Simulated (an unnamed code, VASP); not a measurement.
# Cross-check of CdS (Hawleyite) between VASP and the unnamed code, part 2 of 2

Aim: how closely do two programs agree when they are given the same cell, functional and k mesh? The cell is taken from a series of runs on this material, whose earlier steps may have relaxed, scaled, displaced or heated it; both programs get it as it stands.

VASP 6.6.1 and the unnamed code.

So far: Starting point; the unnamed code: dielectric response, r2SCAN.

## 3. VASP: dielectric response, r2SCAN

Level of this step: r2SCAN; plane waves and PAW (Cd, S) (VASP).

The same cell, functional and mesh now go to VASP, with its own data sets.

Lines of VASP's logs that name or quote its potential files are left out.

Input file INCAR:

```
SYSTEM = CdS
PREC = Accurate
ENCUT = 440
EDIFF = 1E-08
NELM = 120
ISMEAR = 0
SIGMA = 0.01
LREAL = .FALSE.
ALGO = Normal
METAGGA = R2SCAN
LASPH = .TRUE.
NBANDS = 15
LORBIT = 11
LWAVE = .FALSE.
LCHARG = .FALSE.
ISIF = 2
LCALCEPS = .TRUE.
LPEAD = .TRUE.
GGA_COMPAT = .FALSE.
EFERMI = MIDGAP
LMIXTAU = .TRUE.
KPAR = 2
```

Input file POSCAR:

```
CdS
1.0
    0.0000000000      2.9165000000      2.9165000000
    2.9165000000      0.0000000000      2.9165000000
    2.9165000000      2.9165000000      0.0000000000
Cd S
1 1
Direct
    0.0000000000      0.0000000000      0.0000000000
    0.7500000000      0.7500000000      0.7500000000
```

Input file KPOINTS:

```
Automatic mesh
0
Gamma
7 7 7
0 0 0
```

The projector-augmented-wave data sets are Cd and S (PBE family, release 64).

Command:

```bash
$ mpirun -np 2 vasp_std
```

Numbers of over 12 decimals in the logs are rounded to 6 here.

Output:

```text
[banner, memory and clock lines left out]
running    2 mpi-ranks, on    1 nodes
 distrk:  each k-point on    1 cores,    2 groups
 distr:  one band on    1 cores,    1 groups

 POSCAR found type information on POSCAR CdS
 POSCAR found :  2 types and       2 ions
|                                                                             |
|               ----> ADVICE to this user running VASP <----                  |
|                                                                             |
|     You enforced a specific xc type in the INCAR file but a different       |
|     [... a line on the potential file left out ...]
|     I HOPE YOU KNOW WHAT YOU ARE DOING!                                     |
|                                                                             |

 LDA part: xc-table for (None), standard interpolation
 POSCAR, INCAR and KPOINTS ok, starting setup
 FFT: planning ... GRIDC
 FFT: planning ... GRID_SOFT
 FFT: planning ... GRID
 WAVECAR not read
 entering main loop
       N       E                     dE             d eps       ncg     rms          rms(c)
DAV:   1     0.662532450440E+02    0.66253E+02   -0.85292E+03   632   0.980E+02
DAV:   2    -0.312884408540E+02   -0.97542E+02   -0.93166E+02   726   0.251E+02
DAV:   3    -0.348397401448E+02   -0.35513E+01   -0.35453E+01   726   0.499E+01
DAV:   4    -0.348608235698E+02   -0.21083E-01   -0.21082E-01   754   0.372E+00
DAV:   5    -0.348611023236E+02   -0.27875E-03   -0.27875E-03   740   0.401E-01    0.785E+00
DAV:   6    -0.294961214737E+02    0.53650E+01   -0.37257E+00   621   0.294E+01    0.961E+00
DAV:   7    -0.295898125017E+02   -0.93691E-01   -0.45591E-01   607   0.773E+00    0.550E+00
DAV:   8    -0.294844508124E+02    0.10536E+00   -0.36511E-01   600   0.506E+00    0.125E+00
DAV:   9    -0.296314405171E+02   -0.14699E+00   -0.21589E-01   600   0.381E+00    0.739E-01
DAV:  10    -0.296745407852E+02   -0.43100E-01   -0.19804E-02   656   0.113E+00    0.318E-01
DAV:  11    -0.296746277278E+02   -0.86943E-04   -0.58718E-03   635   0.776E-01    0.193E-01
DAV:  12    -0.296759762797E+02   -0.13486E-02   -0.20292E-03   628   0.394E-01    0.127E-01
DAV:  13    -0.296765367512E+02   -0.56047E-03   -0.12201E-03   614   0.353E-01    0.460E-02
DAV:  14    -0.296768537587E+02   -0.31701E-03   -0.90934E-05   628   0.814E-02    0.612E-03
DAV:  15    -0.296768788396E+02   -0.25081E-04   -0.14168E-05   754   0.330E-02    0.588E-03
DAV:  16    -0.296768775945E+02    0.12451E-05   -0.45191E-06   614   0.181E-02    0.539E-03
DAV:  17    -0.296768801482E+02   -0.25537E-05   -0.12959E-06   642   0.108E-02    0.267E-03
DAV:  18    -0.296768804714E+02   -0.32315E-06   -0.33830E-07   628   0.645E-03    0.748E-04
DAV:  19    -0.296768804271E+02    0.44270E-07   -0.16536E-07   642   0.342E-03    0.677E-04
DAV:  20    -0.296768805026E+02   -0.75466E-07   -0.18664E-08   656   0.130E-03    0.303E-04
DAV:  21    -0.296768805103E+02   -0.77464E-08   -0.20255E-09   503   0.409E-04
|                                                                             |
|           W    W    AA    RRRRR   N    N  II  N    N   GGGG   !!!           |
|           W    W   A  A   R    R  NN   N  II  NN   N  G    G  !!!           |
|           W    W  A    A  R    R  N N  N  II  N N  N  G       !!!           |
|           W WW W  AAAAAA  RRRRR   N  N N  II  N  N N  G  GGG   !            |
|           WW  WW  A    A  R   R   N   NN  II  N   NN  G    G                |
|           W    W  A    A  R    R  N    N  II  N    N   GGGG   !!!           |
|                                                                             |
|     One or more components of EFIELD_PEAD are too large for comfort. In     |
|     all probability, you are too near to the onset of Zener tunneling.      |
|                                                                             |
|          e |E dot A_1| =  0.00000 > 1/10, E_g/N_1 =  0.02274                |
|          e |E dot A_2| =  0.02916 > 1/10, E_g/N_2 =  0.02274                |
|          e |E dot A_3| =  0.02916 > 1/10, E_g/N_3 =  0.02274                |
|                                                                             |
|     Possible SOLUTIONS:                                                     |
|      ) Choose a smaller electric field.                                     |
|      ) Use a less dense grid of k-points.                                   |
|                                                                             |

       N       E                     dE             d eps       ncg     rms          rms(c)
SDA:   1    -0.296768805409E+02   -0.29677E+02   -0.22039E-10  1500   0.551E-10   0.000E+00
[...]
|                                                                             |

       N       E                     dE             d eps       ncg     rms          rms(c)
SDA:   1    -0.296768805270E+02    0.14178E-04   -0.22541E-10  1500   0.564E-10   0.000E+00
DMP:   2    -0.296768805481E+02   -0.21099E-07   -0.26253E-11  1500   0.103E-10  -0.987E-11
DMP:   3    -0.296768805479E+02    0.23488E-09   -0.30712E-11  1500   0.685E-11   0.217E-11
 final diagonalization occupied
 p_tot=( -0.875E+01 -0.875E+01 -0.875E+01 )
       N       E                     dE             d eps       ncg     rms          rms(c)
 p_tot=( -0.875E+01 -0.875E+01 -0.875E+01 )
[...]
dp_tot=(  0.398E-05  0.121E-01  0.397E-05 )  diag[e(oo)]=(    ---    5.41176    ---   )
DMP:  12    -0.296768946600E+02   -0.51391E-07   -0.39701E-07  1500   0.566E-07   0.822E-07
 p_tot=( -0.875E+01 -0.874E+01 -0.875E+01 )
dp_tot=(  0.396E-05  0.121E-01  0.395E-05 )  diag[e(oo)]=(    ---    5.41321    ---   )
DMP:  13    -0.296768946891E+02   -0.29143E-07   -0.20957E-07  1500   0.288E-07   0.454E-07
 p_tot=( -0.875E+01 -0.874E+01 -0.875E+01 )
dp_tot=(  0.394E-05  0.121E-01  0.394E-05 )  diag[e(oo)]=(    ---    5.41306    ---   )
DMP:  14    -0.296768947047E+02   -0.15518E-07   -0.11492E-07  1500   0.159E-07   0.246E-07
 p_tot=( -0.875E+01 -0.874E+01 -0.875E+01 )
dp_tot=(  0.393E-05  0.121E-01  0.393E-05 )  diag[e(oo)]=(    ---    5.41227    ---   )
DMP:  15    -0.296768947134E+02   -0.87571E-08   -0.64885E-08  1500   0.877E-08   0.143E-07
 final diagonalization full
 p_tot=( -0.875E+01 -0.874E+01 -0.875E+01 )
dp_tot=(  0.393E-05  0.121E-01  0.392E-05 )  diag[e(oo)]=(    ---    5.41096    ---   )
|                                                                             |
|           W    W    AA    RRRRR   N    N  II  N    N   GGGG   !!!           |
|           W    W   A  A   R    R  NN   N  II  NN   N  G    G  !!!           |
|           W    W  A    A  R    R  N N  N  II  N N  N  G       !!!           |
|           W WW W  AAAAAA  RRRRR   N  N N  II  N  N N  G  GGG   !            |
|           WW  WW  A    A  R   R   N   NN  II  N   NN  G    G                |
|           W    W  A    A  R    R  N    N  II  N    N   GGGG   !!!           |
|                                                                             |
|     One or more components of EFIELD_PEAD are too large for comfort. In     |
|     all probability, you are too near to the onset of Zener tunneling.      |
|                                                                             |
|          e |E dot A_1| =  0.02916 > 1/10, E_g/N_1 =  0.02274                |
|          e |E dot A_2| =  0.02916 > 1/10, E_g/N_2 =  0.02274                |
|          e |E dot A_3| =  0.00000 > 1/10, E_g/N_3 =  0.02274                |
|                                                                             |
|     Possible SOLUTIONS:                                                     |
|      ) Choose a smaller electric field.                                     |
|      ) Use a less dense grid of k-points.                                   |
|                                                                             |

       N       E                     dE             d eps       ncg     rms          rms(c)
SDA:   1    -0.296768805422E+02    0.14162E-04   -0.16187E-10  1500   0.405E-10   0.000E+00
DMP:   2    -0.296768805493E+02   -0.71070E-08   -0.17883E-11  1500   0.975E-11  -0.138E-10
 final diagonalization occupied
 p_tot=( -0.875E+01 -0.875E+01 -0.875E+01 )
       N       E                     dE             d eps       ncg     rms          rms(c)
 p_tot=( -0.875E+01 -0.875E+01 -0.875E+01 )
dp_tot=(  0.000E+00  0.000E+00  0.000E+00 )  diag[e(oo)]=(    ---      ---    1.00000 )
SDA:   1    -0.296768342440E+02    0.46298E-04   -0.39818E-04  1500   0.995E-04   0.000E+00
 p_tot=( -0.875E+01 -0.875E+01 -0.875E+01 )
dp_tot=(  0.119E-05  0.120E-05  0.398E-02 )  diag[e(oo)]=(    ---      ---    2.45221 )
DMP:   2    -0.296768647814E+02   -0.30537E-04   -0.24510E-04  1500   0.337E-04   0.531E-04
 p_tot=( -0.875E+01 -0.875E+01 -0.875E+01 )
dp_tot=(  0.254E-05  0.255E-05  0.818E-02 )  diag[e(oo)]=(    ---      ---    3.98188 )
DMP:   3    -0.296768806507E+02   -0.15869E-04   -0.91061E-05  1500   0.134E-04   0.181E-04
 p_tot=( -0.875E+01 -0.875E+01 -0.874E+01 )
dp_tot=(  0.346E-05  0.347E-05  0.107E-01 )  diag[e(oo)]=(    ---      ---    4.91604 )
DMP:   4    -0.296768865776E+02   -0.59269E-05   -0.53619E-05  1500   0.984E-05   0.686E-05
 p_tot=( -0.875E+01 -0.875E+01 -0.874E+01 )
dp_tot=(  0.389E-05  0.390E-05  0.117E-01 )  diag[e(oo)]=(    ---      ---    5.26219 )
DMP:   5    -0.296768903815E+02   -0.38038E-05   -0.31648E-05  1500   0.500E-05   0.560E-05
 p_tot=( -0.875E+01 -0.875E+01 -0.874E+01 )
dp_tot=(  0.401E-05  0.403E-05  0.118E-01 )  diag[e(oo)]=(    ---      ---    5.30976 )
DMP:   6    -0.296768925615E+02   -0.21801E-05   -0.15651E-05  1500   0.237E-05   0.298E-05
 p_tot=( -0.875E+01 -0.875E+01 -0.874E+01 )
dp_tot=(  0.403E-05  0.404E-05  0.118E-01 )  diag[e(oo)]=(    ---      ---    5.29761 )
DMP:   7    -0.296768936264E+02   -0.10648E-05   -0.78800E-06  1500   0.124E-05   0.140E-05
 p_tot=( -0.875E+01 -0.875E+01 -0.874E+01 )
dp_tot=(  0.402E-05  0.404E-05  0.118E-01 )  diag[e(oo)]=(    ---      ---    5.31432 )
DMP:   8    -0.296768941572E+02   -0.53083E-06   -0.38460E-06  1500   0.607E-06   0.681E-06
 p_tot=( -0.875E+01 -0.875E+01 -0.874E+01 )
dp_tot=(  0.402E-05  0.404E-05  0.119E-01 )  diag[e(oo)]=(    ---      ---    5.35272 )
DMP:   9    -0.296768944083E+02   -0.25112E-06   -0.18588E-06  1500   0.312E-06   0.294E-06
 p_tot=( -0.875E+01 -0.875E+01 -0.874E+01 )
dp_tot=(  0.402E-05  0.404E-05  0.120E-01 )  diag[e(oo)]=(    ---      ---    5.38650 )
DMP:  10    -0.296768945322E+02   -0.12388E-06   -0.10796E-06  1500   0.190E-06   0.153E-06
 p_tot=( -0.875E+01 -0.875E+01 -0.874E+01 )
dp_tot=(  0.402E-05  0.403E-05  0.121E-01 )  diag[e(oo)]=(    ---      ---    5.40502 )
DMP:  11    -0.296768946101E+02   -0.77853E-07   -0.69425E-07  1500   0.112E-06   0.118E-06
 p_tot=( -0.875E+01 -0.875E+01 -0.874E+01 )
dp_tot=(  0.400E-05  0.402E-05  0.121E-01 )  diag[e(oo)]=(    ---      ---    5.41177 )
DMP:  12    -0.296768946615E+02   -0.51467E-07   -0.39701E-07  1500   0.566E-07   0.822E-07
 p_tot=( -0.875E+01 -0.875E+01 -0.874E+01 )
dp_tot=(  0.398E-05  0.400E-05  0.121E-01 )  diag[e(oo)]=(    ---      ---    5.41322 )
DMP:  13    -0.296768946907E+02   -0.29133E-07   -0.20957E-07  1500   0.288E-07   0.454E-07
 p_tot=( -0.875E+01 -0.875E+01 -0.874E+01 )
dp_tot=(  0.397E-05  0.398E-05  0.121E-01 )  diag[e(oo)]=(    ---      ---    5.41306 )
DMP:  14    -0.296768947062E+02   -0.15556E-07   -0.11492E-07  1500   0.159E-07   0.246E-07
 p_tot=( -0.875E+01 -0.875E+01 -0.874E+01 )
dp_tot=(  0.396E-05  0.398E-05  0.121E-01 )  diag[e(oo)]=(    ---      ---    5.41228 )
DMP:  15    -0.296768947149E+02   -0.86927E-08   -0.64885E-08  1500   0.877E-08   0.143E-07
 final diagonalization full
 p_tot=( -0.875E+01 -0.875E+01 -0.874E+01 )
dp_tot=(  0.395E-05  0.397E-05  0.121E-01 )  diag[e(oo)]=(    ---      ---    5.41097 )
   1 F= -.29676895E+02 E0= -.29676895E+02  d E =0.000000E+00
```

Hardware: 2 MPI ranks of Intel Xeon Platinum 8488C (Sapphire Rapids), shared host.

OUTCAR, selected parts (step 3):

```text
ion  position               nearest neighbor table
   1  0.000  0.000  0.000-   2 2.53   2 2.53   2 2.53   2 2.53
   2  0.750  0.750  0.750-   1 2.53   1 2.53   1 2.53   1 2.53

  LATTYP: Found a face centered cubic cell.
 ALAT       =     5.8330000000

 Subroutine GETGRP returns: Found 24 space group operations
 (whereof 24 operations were pure point group operations)

The static configuration has the point symmetry T_d .

 Found     20 irreducible k-points:

   k-points           NKPTS =     20   k-points in BZ     NKDIM =     20   number of bands    NBANDS=     15

   dimension x,y,z NGX =    28 NGY =   28 NGZ =   28
   dimension x,y,z NGXF=    56 NGYF=   56 NGZF=   56

   ENCUT  =  440.0 eV  32.34 Ry    5.69 a.u.   7.05  7.05  7.05*2*pi/ulx,y,z

   NELECT =      18.0000    total number of electrons

 k-points in reciprocal lattice and weights: Automatic mesh
   0.00000000  0.00000000  0.00000000       0.003
   0.14285714  0.00000000  0.00000000       0.023
   0.28571429  0.00000000  0.00000000       0.023
   0.42857143  0.00000000  0.00000000       0.023
   0.14285714  0.14285714  0.00000000       0.017
   0.28571429  0.14285714  0.00000000       0.070
   0.42857143  0.14285714  0.00000000       0.070
  -0.42857143  0.14285714  0.00000000       0.070
  -0.28571429  0.14285714  0.00000000       0.070
[...]
-0.42857143  0.42857143  0.14285714       0.070
  -0.28571429  0.42857143  0.14285714       0.070

 average (electrostatic) potential at core
       1 -44.8023       2 -92.1747

            Ionic dipole moment: p[ion]=(    -8.74950    -8.74950    -8.74950 ) |e| Angst

 Total electronic dipole moment: p[elc]=(    -0.00463    -0.00463     0.00746 ) |e| Angst

 MACROSCOPIC STATIC DIELECTRIC TENSOR (including local field effects)
 ------------------------------------------------------
           5.410959    -0.000000     0.000000
           0.000000     5.410959     0.000000
          -0.000000     0.000000     5.410959
 ------------------------------------------------------

 PIEZOELECTRIC TENSOR (including local field effects) (C/m^2)
          XX          YY          ZZ          XY          YZ          ZX
  --------------------------------------------------------------------------------
  x    -0.00000     0.00000     0.00000     0.00000     0.59850     0.00000
  y     0.00000    -0.00000     0.00000     0.00000     0.00000     0.59850
  z     0.00000     0.00000    -0.00000     0.59850     0.00000    -0.00000

 BORN EFFECTIVE CHARGES (including local field effects) (in |e|, cummulative output)
 ---------------------------------------------------------------------------------
 ion    1
    1     2.16129     0.00000     0.00000
    2     0.00000     2.16129     0.00000
    3    -0.00000     0.00000     2.16129
 ion    2
    1    -2.16129    -0.00000     0.00000
    2    -0.00000    -2.16129    -0.00000
    3     0.00000    -0.00000    -2.16129

  Total        0.5020810      0.5020810      0.5020810      0.0000000      0.0000000      0.0000000
  in kB       16.2131872     16.2131872     16.2131872      0.0000000      0.0000000      0.0000000
  external PRESSURE =      16.2131872 kB  Pullay stress =       0.0000000 kB

  energy-cutoff  :      440.00
  volume of cell :       49.62
      direct lattice vectors                 reciprocal lattice vectors
     0.000000000  2.916500000  2.916500000    -0.171438368  0.171438368  0.171438368
     2.916500000  0.000000000  2.916500000     0.171438368 -0.171438368  0.171438368
     2.916500000  2.916500000  0.000000000     0.171438368  0.171438368 -0.171438368

 POSITION                                       TOTAL-FORCE (eV/Angst)
 -----------------------------------------------------------------------------------
      0.00000      0.00000      0.00000         0.000000      0.000000      0.000000
      4.37475      4.37475      4.37475        -0.000000     -0.000000     -0.000000
 -----------------------------------------------------------------------------------
    total drift:                               -0.000000     -0.000000      0.000000
```

The log warns that the applied field is near the limit of Zener tunnelling for this mesh, so the response is less certain.

## 4. Comparison

Known differences besides the potentials themselves: VASP keeps PBE cores, the unnamed code makes them for the functional; fixed occupations in the unnamed code, narrow Gaussian smearing in VASP; VASP's response is taken on the typed mesh, the unnamed code refines its own for the field response alone; the data sets hold 26 valence electrons in the unnamed code (on its default PAW (the set named soft_2) files) and 18 in VASP; the cutoff is 500 eV in the unnamed code and 440 eV in VASP; VASP takes ε∞ from a finite field, the unnamed code from linear response. Total energies have different zeros and are not compared.

Compared:

| quantity | unnamed code | VASP | difference |
| --- | --- | --- | --- |
| ε∞ xx | 5.48 | 5.41 | +1.28 % |
| ε∞ yy | 5.48 | 5.41 | +1.28 % |
| ε∞ zz | 5.48 | 5.41 | +1.28 % |

## 5. Summary of results

```json
{"difference in ε∞ xx (dielectric response, r2SCAN)": "1.3 %"}
```

**Reading.** The difference in ε∞ xx is 1.3 % (dielectric response, r2SCAN), within the 5 % picked in this series as the mark of a large difference. The data sets hold unlike numbers of valence electrons (26 in the unnamed code and 18 in VASP), so part of the differences may come from the potentials. How closely two codes agree says nothing of how well the functional describes the real material.

## A check: the field's strength, and how tightly its response was converged

The log of VASP's dielectric run in step 3 has this warning:

```text
 -----------------------------------------------------------------------------
|                                                                             |
|           W    W    AA    RRRRR   N    N  II  N    N   GGGG   !!!           |
|           W    W   A  A   R    R  NN   N  II  NN   N  G    G  !!!           |
|           W    W  A    A  R    R  N N  N  II  N N  N  G       !!!           |
|           W WW W  AAAAAA  RRRRR   N  N N  II  N  N N  G  GGG   !            |
|           WW  WW  A    A  R   R   N   NN  II  N   NN  G    G                |
|           W    W  A    A  R    R  N    N  II  N    N   GGGG   !!!           |
|                                                                             |
|     One or more components of EFIELD_PEAD are too large for comfort. In     |
|     all probability, you are too near to the onset of Zener tunneling.      |
|                                                                             |
|          e |E dot A_1| =  0.00000 > 1/10, E_g/N_1 =  0.02274                |
|          e |E dot A_2| =  0.02916 > 1/10, E_g/N_2 =  0.02274                |
|          e |E dot A_3| =  0.02916 > 1/10, E_g/N_3 =  0.02274                |
|                                                                             |
|     Possible SOLUTIONS:                                                     |
|      ) Choose a smaller electric field.                                     |
|      ) Use a less dense grid of k-points.                                   |
|                                                                             |
 -----------------------------------------------------------------------------
```

A finite field only has a stable state while its potential drop over the cells that the k mesh samples stays well below the gap. This field is past VASP's margin for that.

The rerun applies a weaker field. A weak field changes the energy so little that EDIFF has to be far tighter too. Changes to INCAR:

```diff
-EDIFF = 1E-08
+EDIFF = 1E-11
-NELM = 120
+NELM = 500
+EFIELD_PEAD = 0.002 0.002 0.002
```

VASP rounds the bands to 16 for these ranks. The runs of the test:

| run | field (eV/Å) | ε∞ xx | Born charge xx of the first Cd (e) | Born charge xx of the first S (e) |
| --- | --- | --- | --- | --- |
| first run | 0.01 | 5.411 | 2.161 | -2.161 |
| tighter thresholds | 0.01 | 5.411 | 2.170 | -2.170 |
| test | 0.004 | 5.411 | 2.170 | -2.170 |
| rerun | 0.002 | 5.410 | 2.170 | -2.170 |

The last two rows agree within 0.001 in ε∞ and 0.001 e, so these results are converged in this setting to about that. The warning on the field is gone from the rerun's log. The first run was on 2 MPI ranks of Intel Xeon Platinum 8488C (Sapphire Rapids), shared host. The new runs used another build of VASP 6.6.1, on 4 MPI ranks of AMD EPYC (Zen 3) in a virtual machine, shared host.

The Born charge xx of the first Cd goes from 2.161 to 2.170 e (+0.4 %) and the Born charge xx of the first S goes from -2.161 to -2.170 e (+0.4 %). The second row already has most of that change, so it comes mainly from how the first run was converged. The piezoelectric tensor changes by up to 0.5 % of its largest element. The other numbers above are still those of the first settings.

Beside the unnamed code, whose run is unchanged (differences are the unnamed code less VASP):

| quantity | unnamed code | VASP, first | VASP, rerun | difference, first | difference, rerun |
| --- | --- | --- | --- | --- | --- |
| ε∞ xx | 5.480 | 5.411 | 5.410 | +0.069 | +0.070 |

[Lines on the potential files, build, host, timing and source positions are cut from VASP's logs without a mark.]

[Logs are printed without paths, hosts, clocks, repeated set-up lines and the standing remarks that a program may print on its own settings, such as how far it seeks lower states.]

[Hosts, paths, dates, database ids (printed as entryN), source tags and the programs' standing remarks are cut or masked in the printed files.]
